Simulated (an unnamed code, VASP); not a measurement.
# WSe2 in two plane-wave programs, part 2 of 2

Aim: how closely do two programs agree when they are given the same cell, functional and k mesh? The cell is taken from a series of runs on this material, whose earlier steps may have relaxed, scaled, displaced or heated it; both programs get it as it stands.

VASP 6.6.1 and the unnamed code.

So far: The structure; the unnamed code: G0W0 gap, PBE.

### 3. VASP: G0W0 gap, PBE

Level of this step: G0W0 on PBE, no spin polarisation; plane waves and PAW (W_sv_GW, Se_GW) (VASP).

The same cell, functional and mesh now go to VASP, with its own data sets.

Lines of VASP's logs that name or quote its potential files are left out.

The run reads the wave functions of an earlier VASP run, which isn't shown here.

File INCAR:

```
SYSTEM = WSe2
PREC = Accurate
ENCUT = 340
ISMEAR = 0
SIGMA = 0.01
LREAL = .FALSE.
GGA = PE
NBANDS = 384
LASPH = .TRUE.
ALGO = EVGW0
NELMGW = 1
ENCUTGW = 120
NOMEGA = 64
PRECFOCK = Fast
NBANDSGW = 48
LWAVE = .FALSE.
LCHARG = .FALSE.
```

File POSCAR:

```
WSe2
1.0
    3.2790161212      0.0000000000      0.0000000000
   -1.6395080606      2.8397112604      0.0000000000
    0.0000000000      0.0000000000     12.7885090968
W Se
2 4
Direct
    0.3333333333      0.6666666667      0.2500000000
    0.6666666667      0.3333333333      0.7500000000
    0.3333333333      0.6666666667      0.6182884982
    0.6666666667      0.3333333333      0.1182884982
    0.3333333333      0.6666666667      0.8817115018
    0.6666666667      0.3333333333      0.3817115018
```

File KPOINTS:

```
Automatic mesh
0
Gamma
6 6 2
0 0 0
```

PAW data sets: W_sv_GW and Se_GW (PBE family, release 64).

Command:

```bash
$ mpirun -np 16 vasp_std
```

Numbers of over 12 decimals in the logs are rounded to 6 here.

Output:

```text
[banner, memory and clock lines left out]
running   16 mpi-ranks, on    1 nodes
 distrk:  each k-point on   16 cores,    1 groups
 distr:  one band on    1 cores,   16 groups

 POSCAR found type information on POSCAR W Se
 POSCAR found :  2 types and       6 ions
|                                                                             |
|           W    W    AA    RRRRR   N    N  II  N    N   GGGG   !!!           |
|           W    W   A  A   R    R  NN   N  II  NN   N  G    G  !!!           |
|           W    W  A    A  R    R  N N  N  II  N N  N  G       !!!           |
|           W WW W  AAAAAA  RRRRR   N  N N  II  N  N N  G  GGG   !            |
|           WW  WW  A    A  R   R   N   NN  II  N   NN  G    G                |
|           W    W  A    A  R    R  N    N  II  N    N   GGGG   !!!           |
|                                                                             |
|     For optimal performance we recommend to set                             |
|       NCORE = 2 up to number-of-cores-per-socket                            |
|     NCORE specifies how many cores store one orbital (NPAR=cpu/NCORE).      |
|     This setting can greatly improve the performance of VASP for DFT.       |
|     The default, NCORE=1 might be grossly inefficient on modern             |
|     multi-core architectures or massively parallel machines. Do your [...]  |
|     Unfortunately you need to use the default for GW and RPA                |
|     calculations (for HF NCORE is supported but not extensively tested      |
|     yet).                                                                   |
|                                                                             |

|                                                                             |
|           W    W    AA    RRRRR   N    N  II  N    N   GGGG   !!!           |
|           W    W   A  A   R    R  NN   N  II  NN   N  G    G  !!!           |
|           W    W  A    A  R    R  N N  N  II  N N  N  G       !!!           |
|           W WW W  AAAAAA  RRRRR   N  N N  II  N  N N  G  GGG   !            |
|           WW  WW  A    A  R   R   N   NN  II  N   NN  G    G                |
|           W    W  A    A  R    R  N    N  II  N    N   GGGG   !!!           |
|                                                                             |
|     The default for ENCUTGWSOFT is different in this version of VASP.       |
|     please manually set ENCUTGWSOFT =120 in the INCAR file.                 |
|                                                                             |

 LDA part: xc-table for (Slater+PW92), standard interpolation
 found WAVECAR, reading the header
 POSCAR, INCAR and KPOINTS ok, starting setup
 FFT: planning ... GRIDC
 FFT: planning ... GRID_SOFT
 FFT: planning ... GRID
 reading WAVECAR
 the WAVECAR file was read successfully
 initial charge from wavefunction

 The Fermi energy was updated, please check that it is located mid-gap
 values below the HOMO (VB) or above the LUMO (CB) will cause erroneous energies
 E-fermi :   7.2897

 calculate exact exchange contribution
 the WAVEDER file was read successfully
|                                                                             |
|           W    W    AA    RRRRR   N    N  II  N    N   GGGG   !!!           |
|           W    W   A  A   R    R  NN   N  II  NN   N  G    G  !!!           |
|           W    W  A    A  R    R  N N  N  II  N N  N  G       !!!           |
|           W WW W  AAAAAA  RRRRR   N  N N  II  N  N N  G  GGG   !            |
|           WW  WW  A    A  R   R   N   NN  II  N   NN  G    G                |
|           W    W  A    A  R    R  N    N  II  N    N   GGGG   !!!           |
|                                                                             |
|     Automatic setting of frequency mesh for GW failed. Frequency mesh       |
|     properly not suitable for determining QP energies. Consider             |
|     increasing number of kpoints.                                           |
|                                                                             |

energies w=
    0.000    0.000    0.832    0.000    1.662    0.000    2.489    0.000
    3.310    0.000    4.123    0.000    4.929    0.000    5.724    0.000
    6.510    0.000    7.285    0.000    8.050    0.000    8.804    0.000
    9.547    0.000   10.280    0.000   11.004    0.000   11.720    0.000
   12.428    0.000   13.130    0.000   13.827    0.000   14.520    0.000
   15.210    0.000   15.900    0.000   16.591    0.000   17.284    0.000
   17.981    0.000   18.684    0.000   19.395    0.000   20.116    0.000
   20.849    0.000   21.597    0.000   22.363    0.000   23.149    0.000
   23.959    0.000   24.796    0.000   25.664    0.000   26.568    0.000
   27.513    0.000   28.505    0.000   29.549    0.000   30.655    0.000
   31.831    0.000   33.086    0.000   34.433    0.000   35.887    0.000
   37.464    0.000   39.187    0.000   41.080    0.000   43.173    0.000
   45.506    0.000   48.126    0.000   51.096    0.000   54.496    0.000
   58.432    0.000   63.043    0.000   68.526    0.000   75.155    0.000
   83.331    0.000   93.664    0.000  107.127    0.000  125.376    0.000
  151.475    0.000  191.798    0.000  262.152    0.000  415.498    0.000
 responsefunction array rank=     384
 LDA part: xc-table for (Slater+PW92), standard interpolation

 allocating   4 responsefunctions rank=   384
 shmem allocating  64 responsefunctions rank=   384
 response function shared by NCSHMEM nodes    1
 Doing            4  frequencies on each core in blocks of           64
NQ=   1    0.0000    0.0000    0.0000,
|.........|.........|.........|.........|.........|.........|.........|.........
 performed       1856000 updates of chi_q(r,r)
 total number of BLAS operations       1726.96 Gflops
NQ=   2    0.1667   -0.0000    0.0000,
|.........|.........|.........|.........|.........|.........|.........|.........
 performed       5408000 updates of chi_q(r,r)
 total number of BLAS operations       5109.35 Gflops
NQ=   3    0.3333   -0.0000    0.0000,
|.........|.........|.........|.........|.........|.........|.........|.........
 performed       8960000 updates of chi_q(r,r)
 total number of BLAS operations       8731.14 Gflops
NQ=   4    0.5000   -0.0000    0.0000,
|.........|.........|.........|.........|.........|.........|.........|.........
 performed      11553000 updates of chi_q(r,r)
 total number of BLAS operations      11360.89 Gflops
NQ=   5    0.1667    0.1667    0.0000,
|.........|.........|.........|.........|.........|.........|.........|.........
 performed      15105000 updates of chi_q(r,r)
 total number of BLAS operations      14861.96 Gflops
NQ=   6    0.3333    0.1667    0.0000,
|.........|.........|.........|.........|.........|.........|.........|.........
 performed      19099000 updates of chi_q(r,r)
 total number of BLAS operations      19003.52 Gflops
NQ=   7    0.3333    0.3333    0.0000,
|.........|.........|.........|.........|.........|.........|.........|.........
 performed      21324000 updates of chi_q(r,r)
 total number of BLAS operations      21427.28 Gflops
NQ=   8    0.0000    0.0000    0.5000,
|.........|.........|.........|.........|.........|.........|.........|.........
 performed      23180000 updates of chi_q(r,r)
 total number of BLAS operations      22967.15 Gflops
NQ=   9    0.1667   -0.0000    0.5000,
|.........|.........|.........|.........|.........|.........|.........|.........
 performed      26732000 updates of chi_q(r,r)
 total number of BLAS operations      26252.22 Gflops
NQ=  10    0.3333   -0.0000    0.5000,
|.........|.........|.........|.........|.........|.........|.........|.........
 performed      30284000 updates of chi_q(r,r)
 total number of BLAS operations      29894.32 Gflops
NQ=  11    0.5000   -0.0000    0.5000,
|.........|.........|.........|.........|.........|.........|.........|.........
 performed      32877000 updates of chi_q(r,r)
 total number of BLAS operations      32643.59 Gflops
NQ=  12    0.1667    0.1667    0.5000,
|.........|.........|.........|.........|.........|.........|.........|.........
 performed      36429000 updates of chi_q(r,r)
 total number of BLAS operations      36204.77 Gflops
NQ=  13    0.3333    0.1667    0.5000,
|.........|.........|.........|.........|.........|.........|.........|.........
 performed      40423000 updates of chi_q(r,r)
 total number of BLAS operations      40346.33 Gflops
NQ=  14    0.3333    0.3333    0.5000,
|.........|.........|.........|.........|.........|.........|.........|.........
 performed      42648000 updates of chi_q(r,r)
 total number of BLAS operations      42653.30 Gflops
 resolving degeneracies of screened two electron integrals

 calculate QP shifts <psi_nk| G(iteration)W_0 |psi_nk>: iteration 1
 entering main loop
```

Parts of OUTCAR (step 3):

```text
ion  position               nearest neighbor table
   1  0.333  0.667  0.250-   4 2.53   6 2.53   4 2.53   6 2.53   4 2.53   6 2.53
   2  0.667  0.333  0.750-   3 2.53   5 2.53   3 2.53   5 2.53   3 2.53   5 2.53
   3  0.333  0.667  0.618-   2 2.53   2 2.53   2 2.53
   4  0.667  0.333  0.118-   1 2.53   1 2.53   1 2.53
   5  0.333  0.667  0.882-   2 2.53   2 2.53   2 2.53
   6  0.667  0.333  0.382-   1 2.53   1 2.53   1 2.53

  LATTYP: Found a hexagonal cell.
 ALAT       =     3.2790161212
 C/A-ratio  =     3.9001055878

 Subroutine GETGRP returns: Found 24 space group operations
 (whereof 12 operations were pure point group operations)

The static configuration has the point symmetry D_3d.
 The point group associated with its full space group is D_6h.

 Found     14 irreducible k-points:

   k-points           NKPTS =     14   k-points in BZ     NKDIM =     72   number of bands    NBANDS=    384

   dimension x,y,z NGX =    20 NGY =   20 NGZ =   80
   dimension x,y,z NGXF=    40 NGYF=   40 NGZF=  160

   ENCUT  =  340.0 eV  24.99 Ry    5.00 a.u.   4.93  4.93 19.23*2*pi/ulx,y,z

   NELECT =      52.0000    total number of electrons

  energy-cutoff  :      340.00
  volume of cell :      119.08
      direct lattice vectors                 reciprocal lattice vectors
     3.279016121  0.000000000  0.000000000     0.304969528  0.176074239  0.000000000
    -1.639508061  2.839711260  0.000000000     0.000000000  0.352148479  0.000000000
     0.000000000  0.000000000 12.788509097     0.000000000  0.000000000  0.078195198

 k-points in reciprocal lattice and weights: Automatic mesh
   0.00000000  0.00000000  0.00000000       0.014
   0.16666667 -0.00000000  0.00000000       0.083
   0.33333333 -0.00000000  0.00000000       0.083
   0.50000000 -0.00000000  0.00000000       0.042
   0.16666667  0.16666667  0.00000000       0.083
   0.33333333  0.16666667  0.00000000       0.167
   0.33333333  0.33333333  0.00000000       0.028
   0.00000000  0.00000000  0.50000000       0.014
   0.16666667 -0.00000000  0.50000000       0.083
[...]
0.33333333  0.16666667  0.50000000       0.167
   0.33333333  0.33333333  0.50000000       0.028

 E-fermi :   7.2897

 QP shifts <psi_nk| G(iteration)W_0 |psi_nk>: iteration 1
 for sc-GW calculations column KS-energies equals QP-energies in previous step
 and V_xc(KS)=  KS-energies - (<T + V_ion + V_H > + <T+V_H+V_ion>^1  + <V_x>^1)
 k-point   1 :       0.0000    0.0000    0.0000
  band No.  KS-energies  QP-energies   sigma(KS)   V_xc(KS)     V^pw_x(r,r')   Z            occupation Imag(sigma)
    ...
     23       5.3861       5.1144     -15.1035     -14.7489     -16.2657       0.7663       2.0000       0.1864
     24       5.6455       5.4024     -14.1517     -13.8325     -15.1476       0.7618       2.0000       0.1918
     25       5.8866       5.3870     -13.3595     -12.7178     -14.8409       0.7786       2.0000       0.1940
     26       6.8442       6.7147     -15.0093     -14.8394     -15.4430       0.7621       2.0000       0.1177
     27       9.4736       9.8190     -13.6702     -14.1202      -9.7934       0.7678       0.0000      -0.2529
     28       9.4736       9.8190     -13.6702     -14.1202      -9.7934       0.7678       0.0000      -0.2529
     29       9.5257       9.8082     -13.5464     -13.9153      -9.7613       0.7658       0.0000      -0.2727
     30       9.5257       9.8082     -13.5464     -13.9153      -9.7613       0.7658       0.0000      -0.2727
    ...

 k-point   2 :       0.1667   -0.0000    0.0000
  band No.  KS-energies  QP-energies   sigma(KS)   V_xc(KS)     V^pw_x(r,r')   Z            occupation Imag(sigma)
    ...
     23       4.9952       4.5326     -13.6140     -13.0144     -15.2237       0.7714       2.0000       0.2215
     24       5.6923       5.4719     -14.4349     -14.1452     -15.4463       0.7606       2.0000       0.1890
     25       5.8164       5.3376     -13.3437     -12.7266     -14.8480       0.7760       2.0000       0.1957
     26       6.1369       5.9538     -14.6526     -14.4124     -15.4467       0.7623       2.0000       0.1580
     27       8.4680       8.7379     -13.2993     -13.6500      -9.6420       0.7695       0.0000      -0.2227
     28       9.0222       9.4165     -13.8413     -14.3519      -9.8782       0.7721       0.0000      -0.2425
     29       9.0482       9.3261     -13.6885     -14.0518     -10.0013       0.7649       0.0000      -0.2473
     30       9.1576       9.4543     -13.8676     -14.2563     -10.0132       0.7633       0.0000      -0.2676
    ...

 k-point   3 :       0.3333   -0.0000    0.0000
  band No.  KS-energies  QP-energies   sigma(KS)   V_xc(KS)     V^pw_x(r,r')   Z            occupation Imag(sigma)
    ...
     23       5.0851       4.8055     -13.9167     -13.5504     -15.1878       0.7632       2.0000       0.2271
     24       5.2445       4.8238     -13.8995     -13.3515     -15.5062       0.7676       2.0000       0.2225
     25       5.3827       5.1270     -14.2391     -13.9036     -15.4513       0.7624       2.0000       0.2099
     26       5.4404       5.0500     -14.1331     -13.6256     -15.6242       0.7693       2.0000       0.2092
     27       8.3464       8.6458     -13.8548     -14.2466     -10.0450       0.7642       0.0000      -0.2335
     28       8.7447       9.1168     -14.8523     -15.3447     -10.9181       0.7557       0.0000      -0.2586
     29       8.9574       9.3358     -14.9287     -15.4295     -10.9243       0.7555       0.0000      -0.2725
     30       9.1699       9.5128     -14.2972     -14.7483     -10.2036       0.7603       0.0000      -0.2863
    ...

 k-point   4 :       0.5000   -0.0000    0.0000
  band No.  KS-energies  QP-energies   sigma(KS)   V_xc(KS)     V^pw_x(r,r')   Z            occupation Imag(sigma)
    ...
     23       5.3591       4.9543     -13.2166     -12.6931     -14.5320       0.7732       2.0000       0.2048
     24       5.4716       4.9956     -13.3635     -12.7486     -14.9319       0.7741       2.0000       0.2093
     25       5.5430       5.2262     -13.8443     -13.4319     -15.0477       0.7682       2.0000       0.1970
     26       5.7867       5.3383     -13.6110     -13.0334     -15.0580       0.7762       2.0000       0.1933
     27       8.9988       9.4666     -16.0037     -16.6304     -11.6896       0.7466       0.0000      -0.3016
     28       9.0452       9.5122     -15.9823     -16.6086     -11.6372       0.7456       0.0000      -0.3064
     29       9.1148       9.4742     -14.3279     -14.8017     -10.1020       0.7585       0.0000      -0.2965
     30       9.5306       9.9580     -15.5049     -16.0750     -10.9770       0.7496       0.0000      -0.3497
    ...

[... 4 further parts left out ...]
```

This run has no spin polarisation, so a moment on W, if there is one, isn't seen.

### 4. Comparison

Known differences besides the potentials themselves: fixed occupations in the unnamed code, narrow Gaussian smearing in VASP; the data sets hold 92 valence electrons in the unnamed code (on its default PAW (the set named soft_2) files) and 52 in VASP; the cutoff is 420 eV in the unnamed code and 340 eV in VASP; the unnamed code integrates over frequency by contour deformation, VASP on a grid of NOMEGA points; the unnamed code's G0W0 levels solve the quasiparticle equation, VASP's are linearised. Total energies have different zeros and are not compared.

The two programs side by side:

```csv
quantity,unnamed code,VASP,difference
G0W0 gap on the mesh (eV),1.17,1.25,-0.08
Kohn-Sham gap under it (eV),0.90,0.89,+0.01
```

VASP's log warns that its frequency grid doesn't suit quasiparticle energies on this mesh.

### 5. What came out

* difference in G0W0 gap on the mesh (G0W0 gap, PBE): -0.077 eV

What this shows: The difference in G0W0 gap on the mesh is -0.077 eV (G0W0 gap, PBE). The data sets hold unlike numbers of valence electrons (92 in the unnamed code and 52 in VASP), so part of the differences comes from the potentials. Such differences can come from data sets, numerical settings and the points named under the comparisons, not from the functional's error against experiment.

### Rerun on a finer frequency grid

The log of VASP's run of step 3 flags a fault:

```text
 -----------------------------------------------------------------------------
|                                                                             |
|           W    W    AA    RRRRR   N    N  II  N    N   GGGG   !!!           |
|           W    W   A  A   R    R  NN   N  II  NN   N  G    G  !!!           |
|           W    W  A    A  R    R  N N  N  II  N N  N  G       !!!           |
|           W WW W  AAAAAA  RRRRR   N  N N  II  N  N N  G  GGG   !            |
|           WW  WW  A    A  R   R   N   NN  II  N   NN  G    G                |
|           W    W  A    A  R    R  N    N  II  N    N   GGGG   !!!           |
|                                                                             |
|     Automatic setting of frequency mesh for GW failed. Frequency mesh       |
|     properly not suitable for determining QP energies. Consider             |
|     increasing number of kpoints.                                           |
|                                                                             |
 -----------------------------------------------------------------------------
```

With NOMEGA = 64 and the range left to VASP, the grid reaches 415 eV, and near 10 eV its points lie 0.73 eV apart. Its first step, 0.83 eV, is too large beside a starting gap of 0.89 eV. The warning suggests more k points, but the grid itself can be refined on the same mesh. Unless CSHIFT is set, fewer frequencies also mean a wider broadening of the response, and a wide broadening shifts the quasiparticle levels.

The cure is more frequencies, with the end of the grid's dense part (OMEGAMAX) set by hand. CSHIFT is fixed as well, or the broadening would change with every grid. After a fresh ground state and empty bands, the GW step runs with these changes:

```diff
-NOMEGA = 64
+NOMEGA = 384
+MAXMEM = 1400
+OMEGAMAX = 30
+CSHIFT = 0.2
```

MAXMEM only caps each rank's memory. Started by `mpirun -np 16 vasp_std`, it gives these band edges in OUTCAR:

```text
 k-point   1 :       0.0000    0.0000    0.0000
  band No.  KS-energies  QP-energies   sigma(KS)   V_xc(KS)     V^pw_x(r,r')   Z            occupation Imag(sigma)
    ...
     26       6.8442       6.7344     -14.9850     -14.8394     -15.4430       0.7542       2.0000       0.0160
    ...
 k-point   5 :       0.1667    0.1667    0.0000
  band No.  KS-energies  QP-energies   sigma(KS)   V_xc(KS)     V^pw_x(r,r')   Z            occupation Imag(sigma)
    ...
     27       7.7352       7.8897     -13.2315     -13.4339      -9.7387       0.7637       0.0000      -0.0337
```

One finer run alone wouldn't show convergence, so it is part of a series:

| run | NOMEGA | OMEGAMAX (eV) | CSHIFT (eV) | spacing near 10 eV (eV) | grid warning | gap (eV) |
| --- | --- | --- | --- | --- | --- | --- |
| first run | 64 | default | default | 0.73 | yes | 1.249 |
| the same again | 64 | default | default | 0.73 | yes | 1.249 |
| test | 192 | 30 | 0.4 | 0.31 | no | 1.167 |
| test | 192 | 30 | 0.2 | 0.31 | no | 1.158 |
| rerun | 384 | 30 | 0.2 | 0.15 | no | 1.155 |

Doubling the grid from 192 to 384 points moves the gap by 3 meV, and the warning is gone. Halving the broadening from 0.4 to 0.2 eV moves it by 9 meV. The rerun is thus converged in the frequency integration to about 0.02 eV. The first run was on 16 MPI ranks of Intel Xeon 6975P-C (Granite Rapids), shared host. The new runs used another build of VASP 6.6.1, on 16 MPI ranks of AMD EPYC (Zen 3) in a virtual machine, shared host.

The quasiparticle gap on this mesh is 1.16 eV, not 1.25 eV: the first grid put it 0.09 eV (8 %) too high. The GW correction to the starting gap is +0.26 eV in place of +0.36 eV. The smallest direct gap goes from 2.07 to 1.97 eV. Anything else that rests on VASP's first quasiparticle levels still carries the first grid's error. Convergence in the bands, the response cutoff and the k mesh is a separate matter, which this test doesn't settle.

Beside the unnamed code, whose run is unchanged:

| quantity (eV) | unnamed code | VASP, first | VASP, rerun | difference, first | difference, rerun |
| --- | --- | --- | --- | --- | --- |
| G0W0 gap | 1.17 | 1.25 | 1.16 | -0.08 | +0.02 |

The two programs' G0W0 gaps were 0.08 eV apart, and now are 0.02 eV apart. Most of the first difference came from VASP's frequency grid.

[Lines on the potential files, build, host, timing and source positions are cut from VASP's logs without a mark.]

[Logs are printed without paths, hosts, clocks, repeated set-up lines and the standing remarks that a program may print on its own settings, such as how far it seeks lower states.]

[Hosts, paths, dates, database ids (printed as entryN), source tags and the programs' standing remarks are cut or masked in the printed files.]
